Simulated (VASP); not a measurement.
Runs of VASP 6.6.1 on CaAl4O. The structure is that of space group F-43m (No. 216), or close to it. The cells are those of the table. 

```tsv
task	cell	k mesh	cutoff (eV)	gap on the mesh (eV)	pressure (GPa)	largest force (eV/Å)
relaxation of cell and atoms	relaxed from a = 5.197 Å, angles 60.0°, 6 atoms	4 × 4 × 4	600	-	-0.1	0.02
single point	a = 5.197 Å, angles 60.0°, 6 atoms	4 × 4 × 4	520	none	11.9	(a)
single point	a = 5.458 Å, angles 60.0°, 6 atoms	8 × 8 × 8	520	none	(b)	0.01
single point	a = 5.444 Å, angles 60.0°, 6 atoms	4 × 4 × 4	520	none	0.4	-
```

Alike in all rows: level PBE; potentials or basis VASP PAW PBE potentials, release 64 (Ca_sv, Al, O); no spin polarisation; smearing gaussian 0.1 eV.

**Question.** Estimate the missing entries.

**Answer.** (a) 0.74; (b) 0.0.

Caveats: some runs use coarse meshes; the bands computed are all filled at some k points, so no gap is given (some runs).

A gap of «none» marks levels without a gap at the run's occupations.

Wall time of the runs with 6 atoms in the input: PBE single point (3 runs), 11 to 46 s each; PBE cell relaxation, 47 s. They ran on one MPI rank of Intel Xeon 6975P-C (Granite Rapids). The times give a sense of scale, and aren't a controlled comparison. The hosts were shared, so the times are rough.

Follow-up:

The output of one of the VASP runs behind these results (CaAl4O, PBE, 4×4×4 mesh) holds a warning:

```
Your highest band is occupied at some k-points! Unless you are
performing a calculation for an insulator or semiconductor, without
unoccupied bands, you have included TOO FEW BANDS!! Please increase
the parameter NBANDS in file INCAR to ensure that the highest band
is unoccupied at all k-points. It is always recommended to include
a few unoccupied bands to accelerate the convergence of
molecular-dynamics runs (even for insulators or semiconductors),
since the presence of unoccupied bands improves wavefunction
prediction and helps to suppress 'band-crossings'.
```

With 18 bands the highest one wasn't always empty. A run without an empty band can't tell whether further states should be occupied, and if they should, its results are off.

So the calculation was run again with this line in the INCAR, and nothing else changed:

```
NBANDS = 26
```

The warning no longer appears.

|  | first run | second run |
| --- | --- | --- |
| relaxed length of the first cell vector (Å) | 5.458 | 5.458 |

Here the values hardly move, which could only be known by checking.

Both runs used VASP 6.6.1, the later one in a build with local bug fixes. The second took 61 s on one core of an Intel Xeon 6975P-C, on a shared host.

The runs were launched with:

```sh
cat potpaw_PBE.64/Ca_sv/POTCAR potpaw_PBE.64/Al/POTCAR potpaw_PBE.64/O/POTCAR > POTCAR
mpirun -np 1 vasp_std > vasp.out
```
